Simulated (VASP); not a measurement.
# SiAs3 (Fm-3m) in VASP: further runs

The runs below take SiAs3 through relaxation of cell and atoms, with PBE.

Program: VASP 6.6.1. These are calculated values, not measurements. Logs are shortened: lines on timing, memory, paths and dates and some standing lists are left out, and cuts for length are marked.

### 1 The cell of the first run

It takes space group Fm-3m (No. 225, cubic). The conventional cell has a = 6.560 Å, b = 6.560 Å, c = 6.560 Å, α = 90.00°, β = 90.00°, γ = 90.00°. Within 3.7 Å of Si (site symmetry m-3m) lie 14 As at 2.84 to 3.28 Å. Within 3.7 Å of As (site symmetry m-3m) lie 8 As at 2.84 Å and 6 Si at 3.28 Å. Within 3.7 Å of As (site symmetry -43m) lie 4 Si at 2.84 Å and 10 As at 2.84 to 3.28 Å.

### 2 Relaxation of cell and atoms, PBE

The input, INCAR:

```
ALGO     = Normal         # electronic algorithm
EDIFF    = 1E-7           # SCF threshold, eV
EDIFFG   = -0.01          # ionic threshold
ENCUT    = 500            # plane-wave cutoff, eV
GGA      = PE             # functional
GGA_COMPAT= F            
IBRION   = 2              # ionic algorithm
ISIF     = 3              # what is computed and relaxed
ISMEAR   = 0              # smearing method
LASPH    = T              # aspherical terms in the spheres
LCHARG   = F              # write CHGCAR
LREAL    = F              # projectors in reciprocal space
LWAVE    = F              # write WAVECAR
NELM     = 120            # most SCF steps
NELMIN   = 4            
NSW      = 100            # ionic steps
PREC     = Accurate       # precision mode
SIGMA    = 0.1            # smearing width, eV
```

The input, KPOINTS:

```
k-points
0
Gamma
  12 12 12
```

The input, POSCAR:

```
SiAs3
1.0
    0.0000000000      3.2798597884      3.2798597884
    3.2798597884      0.0000000000      3.2798597884
    3.2798597884      3.2798597884      0.0000000000
Si As
1 3
Direct
    0.0000000000      0.0000000000      0.0000000000
    0.5000000000      0.5000000000      0.5000000000
    0.2500000000      0.2500000000      0.2500000000
    0.7500000000      0.7500000000      0.7500000000
```

Potentials or basis: VASP PAW PBE potentials, release 64 (Si, As).

The run is started by

```console
> cat potpaw_PBE.64/Si/POTCAR potpaw_PBE.64/As/POTCAR > POTCAR
> mpirun -np 1 vasp_std > vasp.out
```

OUTCAR:

```text
EDIFF = 1E-7
   EDIFFG = -0.01
   ENCUT = 500
   GGA = PE
   IBRION = 2
   ISIF = 3
   ISMEAR = 0
   LASPH = T
   LREAL = F
   NELM = 120
   NELMIN = 4
   NSW = 100
   PREC = Accurate

 ion  position               nearest neighbor table
   1  0.000  0.000  0.000-   3 2.84   4 2.84   4 2.84   4 2.84   4 2.84   3 2.84   3 2.84   3 2.84

   2  0.500  0.500  0.500-   3 2.84   4 2.84   3 2.84   3 2.84   3 2.84   4 2.84   4 2.84   4 2.84

   3  0.250  0.250  0.250-   1 2.84   2 2.84   1 2.84   1 2.84   1 2.84   2 2.84   2 2.84   2 2.84

   4  0.750  0.750  0.750-   1 2.84   2 2.84   2 2.84   2 2.84   2 2.84   1 2.84   1 2.84   1 2.84

  LATTYP: Found a face centered cubic cell.
 ALAT       =     6.5597195768

  Lattice vectors:

 A1 = (   0.0000000000,   3.2798597884,   3.2798597884)
 A2 = (   3.2798597884,   0.0000000000,   3.2798597884)
 A3 = (   3.2798597884,   3.2798597884,   0.0000000000)

Analysis of symmetry for initial positions (statically):
=====================================================================
 Subroutine PRICEL returns:
 Original cell was already a primitive cell.

 Routine SETGRP: Setting up the symmetry group for a
 face centered cubic supercell.

 Subroutine GETGRP returns: Found 48 space group operations
 (whereof 48 operations were pure point group operations)
 out of a pool of 48 trial point group operations.

The static configuration has the point symmetry O_h .

Analysis of symmetry for dynamics (positions and initial velocities):
=====================================================================
 Subroutine PRICEL returns:
 Original cell was already a primitive cell.

 Routine SETGRP: Setting up the symmetry group for a
 face centered cubic supercell.

 Subroutine GETGRP returns: Found 48 space group operations
 (whereof 48 operations were pure point group operations)
 out of a pool of 48 trial point group operations.

The dynamic configuration has the point symmetry O_h .

 Subroutine INISYM returns: Found 48 space group operations
 (whereof 48 operations are pure point group operations),
 and found     1 'primitive' translations

----------------------------------------------------------------------------------------

                                     Primitive cell

  volume of cell :      70.5661

  direct lattice vectors                    reciprocal lattice vectors
     0.000000000  3.279859788  3.279859788    -0.152445541  0.152445541  0.152445541
     3.279859788  0.000000000  3.279859788     0.152445541 -0.152445541  0.152445541
     3.279859788  3.279859788  0.000000000     0.152445541  0.152445541 -0.152445541

  length of vectors
     4.638422195  4.638422195  4.638422195     0.264043422  0.264043422  0.264043422

  position of ions in fractional coordinates (direct lattice)
     0.000000000  0.000000000  0.000000000
     0.500000000  0.500000000  0.500000000
     0.250000000  0.250000000  0.250000000
     0.750000000  0.750000000  0.750000000

  ion indices of the primitive-cell ions
   primitive index   ion index
                 1           1
                 2           2
                 3           3
                 4           4

----------------------------------------------------------------------------------------

 KPOINTS: k-points

Automatic generation of k-mesh.
 Grid dimensions read from file:
 generate k-points for:   12   12   12

 Generating k-lattice:

  Cartesian coordinates                     Fractional coordinates (reciprocal lattice)
    -0.012703795  0.012703795  0.012703795     0.083333333  0.000000000  0.000000000
     0.012703795 -0.012703795  0.012703795     0.000000000  0.083333333  0.000000000
     0.012703795  0.012703795 -0.012703795     0.000000000  0.000000000  0.083333333

  Length of vectors
     0.022003619  0.022003619  0.022003619

  Shift w.r.t. Gamma in fractional coordinates (k-lattice)
     0.000000000  0.000000000  0.000000000

 Subroutine IBZKPT returns following result:
 ===========================================

 Found     72 irreducible k-points:

 Following reciprocal coordinates:
            Coordinates               Weight
  0.000000  0.000000  0.000000      1.000000
  0.083333  0.000000  0.000000      8.000000
  0.166667  0.000000  0.000000      8.000000
  0.250000  0.000000  0.000000      8.000000
  0.333333  0.000000  0.000000      8.000000
  0.416667  0.000000  0.000000      8.000000
[... 16 lines left out ...]
  0.500000  0.166667  0.000000     24.000000
 -0.416667  0.166667  0.000000     24.000000
 [... further k-points ...]
   k-points           NKPTS =     72   k-points in BZ     NKDIM =     72   number of bands    NBANDS=     13
   number of dos      NEDOS =    301   number of ions     NIONS =      4
   total plane-waves  NPLWV =  46656
   dimension x,y,z NGX =    36 NGY =   36 NGZ =   36
   dimension x,y,z NGXF=    72 NGYF=   72 NGZF=   72
   ions per type =               1   3
   NGX,Y,Z   is equivalent  to a cutoff of  12.90, 12.90, 12.90 a.u.
   NGXF,Y,Z  is equivalent  to a cutoff of  25.81, 25.81, 25.81 a.u.
 SYSTEM =  unknown system
   PREC   = accura    normal or accurate (medium, high low for compatibility)
   ISTART =      0    job   : 0-new  1-cont  2-samecut
   ICHARG =      2    charge: 1-file 2-atom 10-const
   ISPIN  =      1    spin polarized calculation?
   LNONCOLLINEAR =      F non collinear calculations
   LSORBIT =      F    spin-orbit coupling
   LASPH  =      T    aspherical Exc in radial PAW
   ENCUT  =  500.0 eV  36.75 Ry    6.06 a.u.   8.46  8.46  8.46*2*pi/ulx,y,z
   NELM   =    120;   NELMIN=  4; NELMDL= -5     # of ELM steps
   EDIFF  = 0.1E-06   stopping-criterion for ELM
   LREAL  =      F    real-space projection
   EDIFFG = -.1E-01   stopping-criterion for IOM
   NSW    =    100    number of steps for IOM
   IBRION =      2    ionic relax: 0-MD 1-quasi-New 2-CG
   NFREE  =      1    steps in history (QN), initial steepest desc. (CG)
   ISIF   =      3    stress and relaxation
   ISYM   =      2    0-nonsym 1-usesym 2-fastsym
   POTIM  = 0.5000    time-step for ionic-motion
   TEBEG  =    0.0;   TEEND  =   0.0 temperature during run
   PSTRESS=    0.0 pullay stress
   NELECT =      19.0000    total number of electrons
   NUPDOWN=      -1.0000    fix difference up-down
   EMIN   =  10.00;   EMAX   =-10.00  energy-range for DOS
   EFERMI =   0.00;   METHOD = LEGACY
   ISMEAR =     0;   SIGMA  =   0.10  broadening in eV -4-tet -1-fermi 0-gaus
   EFERMI_NEDOS =   21; number of points for ismear=-14 and -15
   IALGO  =     38    algorithm
   IMIX   =      4    mixing-type and parameters
     AMIX     =   0.40;   BMIX     =  1.00
     AMIX_MAG =   1.60;   BMIX_MAG =  1.00
  volume/ion in A,a.u.               =      17.64       119.05
  Fermi-wavevector in a.u.,A,eV,Ry     =   1.057128  1.997682 15.204766  1.117519
  Thomas-Fermi vector in A             =   2.192389
   LORBIT       =      0    0 simple, 1 ext, 2 COOP (PROOUT), +10 PAW based schemes
   GGA     = PE    functional components
   LHFCALC =     F    Hartree Fock is set to
   AEXX    =    0.0000 exact exchange contribution
   IVDW    =     0    specifies the selected vdW correction
   LEPSILON=     F    determine dielectric tensor
   LRPA    =     F    only Hartree local field effects (RPA)
 conjugate gradient relaxation of ions
 non-spin polarized calculation
 Gauss-broadening in eV      SIGMA  =   0.10
  energy-cutoff  :      500.00
  volume of cell :       70.57
 maximum number of plane-waves:      1820
 NGX is ok and might be reduce to    36
   NGX = 17   NGY = 17   NGZ = 17

--------------------------------------- Ionic step        1  -------------------------------------------

 number of electron      18.9999998 magnetization

 Free energy of the ion-electron system (eV)
  ---------------------------------------------------
  ext. energy  EPLUGINS =         0.00000000
  ---------------------------------------------------
  free energy    TOTEN  =       -17.44147506 eV

  energy without entropy =      -17.43393225  energy(sigma->0) =      -17.43770365

------------------------ aborting loop because EDIFF is reached ----------------------------------------

  FORCE on cell =-STRESS in cart. coord.  units (eV):
  Direction    XX          YY          ZZ          XY          YZ          ZX
  --------------------------------------------------------------------------------------
  -------------------------------------------------------------------------------------
  Total        0.9283561      0.9283561      0.9283561     -0.0000000     -0.0000000      0.0000000
  in kB       21.0779984     21.0779984     21.0779984     -0.0000000     -0.0000000      0.0000000
  external PRESSURE =      21.0779984 kB  Pullay stress =       0.0000000 kB
[... 61 lines left out ...]
  energy  without entropy=      -17.4429130749  energy(sigma->0) =      -17.44697310

--------------------------------------- Ionic step        3  -------------------------------------------

 number of electron      18.9999999 magnetization

 Free energy of the ion-electron system (eV)
  ---------------------------------------------------
  ext. energy  EPLUGINS =         0.00000000
  ---------------------------------------------------
  free energy    TOTEN  =       -17.45259339 eV

  energy without entropy =      -17.44460659  energy(sigma->0) =      -17.44859999

 E-fermi :   7.1489     XC(G=0): -10.8329

 val. band max:        7.1273957300   @ k =  -0.1667   0.1667   0.0000
 cond. band min:       7.1647013216   @ k =  -0.3333   0.3333   0.1667
 fundamental gap:      0.0373055916
 Fermi energy:         7.1488591559

 k-point     1 :       0.0000    0.0000    0.0000
  band No.  band energies     occupation
      1      -7.8435      2.00000
      2      -1.8425      2.00000
      3      -0.6756      2.00000
      4       3.3274      2.00000
      5       3.7141      2.00000
      6       3.7141      2.00000
      7       3.7141      2.00000
      8       4.1103      2.00000
      9       4.1103      2.00000
     10       4.1103      2.00000
     11       5.4572      2.00000
     12       5.4572      2.00000
     13       5.4572      2.00000
[... 353 lines left out ...]
 k-point    24 :      -0.4167    0.1667    0.0000
  band No.  band energies     occupation
      1      -5.7298      2.00000
      2      -4.7993      2.00000
      3      -2.4794      2.00000
      4      -0.2035      2.00000
      5       1.9150      2.00000
      6       2.9721      2.00000
      7       4.6375      2.00000
      8       5.4536      2.00000
      9       5.6588      2.00000
     10       6.0505      2.00000
     11       7.8503      0.00000
     12       9.6872      0.00000
     13      10.8152      0.00000

 [... further k-points ...]

------------------------ aborting loop because EDIFF is reached ----------------------------------------

  FORCE on cell =-STRESS in cart. coord.  units (eV):
  Direction    XX          YY          ZZ          XY          YZ          ZX
  --------------------------------------------------------------------------------------
  -------------------------------------------------------------------------------------
  Total        0.0025780      0.0025780      0.0025780      0.0000000      0.0000000      0.0000000
  in kB        0.0571344      0.0571344      0.0571344      0.0000000      0.0000000      0.0000000
  external PRESSURE =       0.0571344 kB  Pullay stress =       0.0000000 kB
[... 19 lines left out ...]
  FREE ENERGIE OF THE ION-ELECTRON SYSTEM (eV)
  ---------------------------------------------------
  free  energy   TOTEN  =       -17.4525933863 eV

  energy  without entropy=      -17.4446065944  energy(sigma->0) =      -17.44859999

 reached required accuracy - stopping structural energy minimisation
```

Run time: 2 min. Hardware: 1 thread of Intel Xeon 8481C, shared host; peak memory 0.25 GiB.

Results:

| Quantity | Value |
| --- | --- |
| Free energy | -17.4526 eV |
| Relaxed volume | 18.07 Å³/atom |
| Relaxed cell | a = 4.676 Å, b = 4.676 Å, c = 4.676 Å, α = 60.00°, β = 60.00°, γ = 60.00° |
| Space group after relaxing (to 0.1 Å) | Fm-3m (No. 225) |
| Energy gained by relaxing | 2.8 meV/atom |
| Ionic steps | 3 |
| Pressure after relaxing | 0.0 GPa |

Step by step:
```tsv
step	energy change (eV)	largest force (eV/Å)	pressure (GPa)	volume (Å³)
1	0.0000	0.0000	2.11	70.57
2	-0.0096	0.0000	-0.74	72.96
3	-0.0111	0.0000	0.01	72.29
```

Final structure:
```cif
data_structure
_symmetry_space_group_name_H-M 'P 1'
_symmetry_Int_Tables_number 1
_cell_length_a 4.6760
_cell_length_b 4.6760
_cell_length_c 4.6760
_cell_angle_alpha 60.000
_cell_angle_beta 60.000
_cell_angle_gamma 60.000
_cell_volume 72.29
loop_
_atom_site_label
_atom_site_type_symbol
_atom_site_fract_x
_atom_site_fract_y
_atom_site_fract_z
_atom_site_occupancy
Si1 Si 0.00000 0.00000 0.00000 1
As1 As 0.50000 0.50000 0.50000 1
As2 As 0.25000 0.25000 0.25000 1
As3 As 0.75000 0.75000 0.75000 1
```

Levels at points of the mesh, in eV from the Fermi level:
```csv
k point,band 6,band 7,band 8,band 9,band 10,band 11,band 12,band 13
"(0.00, 0.00, 0.00)",-3.43,-3.43,-3.04,-3.04,-3.04,-1.69,-1.69,-1.69
"(0.50, 0.00, 0.00)",-4.42,-3.78,-3.78,-0.63,-0.41,1.92,1.92,2.79
"(0.50, 0.50, 0.00)",-6.52,0.41,0.84,0.84,1.07,1.60,1.60,2.19
```

Caveat: the highest band isn't always empty, so the run may have too few bands.

### 3 Relaxation of cell and atoms, PBE

This run uses another cell than the first one, of 22.07 Å³/atom.

The input, INCAR:

```
SYSTEM = SiAs3
PREC     = Accurate       ! precision mode
ENCUT    = 500            ! plane-wave cutoff, eV
EDIFF    = 1E-7           ! SCF threshold, eV
ISMEAR   = 0              ! smearing method
SIGMA    = 0.1            ! smearing width, eV
LREAL    = .False.        ! projectors in reciprocal space
LASPH    = .True.         ! aspherical terms in the spheres
NELM     = 120            ! most SCF steps
ALGO     = Normal         ! electronic algorithm
ISIF     = 3              ! what is computed and relaxed
LWAVE    = .False.        ! write WAVECAR
LCHARG   = .False.        ! write CHGCAR
GGA      = PE             ! functional
IBRION   = 2              ! ionic algorithm
NSW      = 90             ! ionic steps
EDIFFG   = -0.04          ! ionic threshold
GGA_COMPAT= .False.      
NELMIN   = 4
```

The input, KPOINTS:

```
regular mesh
0
Gamma
  4 4 4
  0 0 0
```

The input, POSCAR:

```
SiAs3
1.0
    0.0000000000      3.5343205642      3.5343205642
    3.5343205642      0.0000000000      3.5343205642
    3.5343205642      3.5343205642      0.0000000000
Si As
1 3
Direct
    0.0000000000      0.0000000000      0.0000000000
    0.5000000000      0.5000000000      0.5000000000
    0.2500000000      0.2500000000      0.2500000000
    0.7500000000      0.7500000000      0.7500000000
```

Potentials or basis: VASP PAW PBE potentials, release 64 (Si, As).

The run is started by

```console
> cat potpaw_PBE.64/Si/POTCAR potpaw_PBE.64/As/POTCAR > POTCAR
> mpirun -np 1 vasp_std > vasp.out
```

It took 40 s on 1 thread of Intel Xeon 8481C, shared host; peak memory 0.2 GiB.

Results (log left out):

- Free energy: -17.3609 eV
- Relaxed volume: 17.68 Å³/atom
- Relaxed cell: a = 4.642 Å, b = 4.642 Å, c = 4.642 Å, α = 60.00°, β = 60.00°, γ = 60.00°
- Space group after relaxing (to 0.1 Å): Fm-3m (No. 225)
- Energy gained by relaxing: 195.7 meV/atom
- Ionic steps: 2
- Pressure after relaxing: -0.1 GPa

Step by step:
| step | energy change (eV) | largest force (eV/Å) | pressure (GPa) | volume (Å³) |
| --- | --- | --- | --- | --- |
| 1 | 0.0000 | 0.0000 | -10.74 | 88.30 |
| 2 | -0.7828 | 0.0000 | -0.10 | 70.71 |

Final structure:
```yaml
crystal:
  lattice:
    - [0.00000, 3.28206, 3.28206]
    - [3.28206, 0.00000, 3.28206]
    - [3.28206, 3.28206, 0.00000]
  atoms:
    - { symbol: Si, position: [0.00000, 0.00000, 0.00000] }
    - { symbol: As, position: [0.50000, 0.50000, 0.50000] }
    - { symbol: As, position: [0.25000, 0.25000, 0.25000] }
    - { symbol: As, position: [0.75000, 0.75000, 0.75000] }
```

Levels at points of the mesh, in eV from the Fermi level:
```
           k point  band 8  band 9  band 10  band 11  band 12  band 13
(0.00, 0.00, 0.00)   -3.17   -3.17    -3.17    -1.74    -1.74    -1.74
(0.50, 0.00, 0.00)   -3.88   -0.59    -0.39     1.91     1.91     2.79
(0.50, 0.50, 0.00)    0.87    0.87     1.17     1.58     1.58     2.28
```

Caveat: the k points lie up to 0.41 Å⁻¹ apart in the final cell; the volume moved by over 15 % at a fixed basis, so the end points are rough; the highest band isn't always empty, so the run may have too few bands.

A closer look at the VASP input:

The output of the VASP runs behind these results holds a warning:

```
Your highest band is occupied at some k-points! Unless you are
performing a calculation for an insulator or semiconductor, without
unoccupied bands, you have included TOO FEW BANDS!! Please increase
the parameter NBANDS in file INCAR to ensure that the highest band
is unoccupied at all k-points. It is always recommended to include
a few unoccupied bands to accelerate the convergence of
molecular-dynamics runs (even for insulators or semiconductors),
since the presence of unoccupied bands improves wavefunction
prediction and helps to suppress 'band-crossings'.
```

With so few bands the highest one wasn't always empty. A run without an empty band can't tell whether further states should be occupied, and if they should, its results are off.

Each run in the table below was done again with the change shown and all else as before. The warning no longer appears.

| run | change | quantity | first run | second run |
| --- | --- | --- | --- | --- |
| SiAs3, PBE, 12×12×12 mesh | NBANDS default → 19 | relaxed volume per atom (Å³) | 18.07 | 18.07 |
| SiAs3, PBE, 4×4×4 mesh | NBANDS default → 19 | relaxed volume per atom (Å³) | 17.68 | 17.68 |

The values in the table hardly move, which could only be known by checking.

All runs used VASP 6.6.1, the later ones in a build with local bug fixes. The second runs took 14 s to 95 s each on one core of an Intel Xeon, on a shared host.
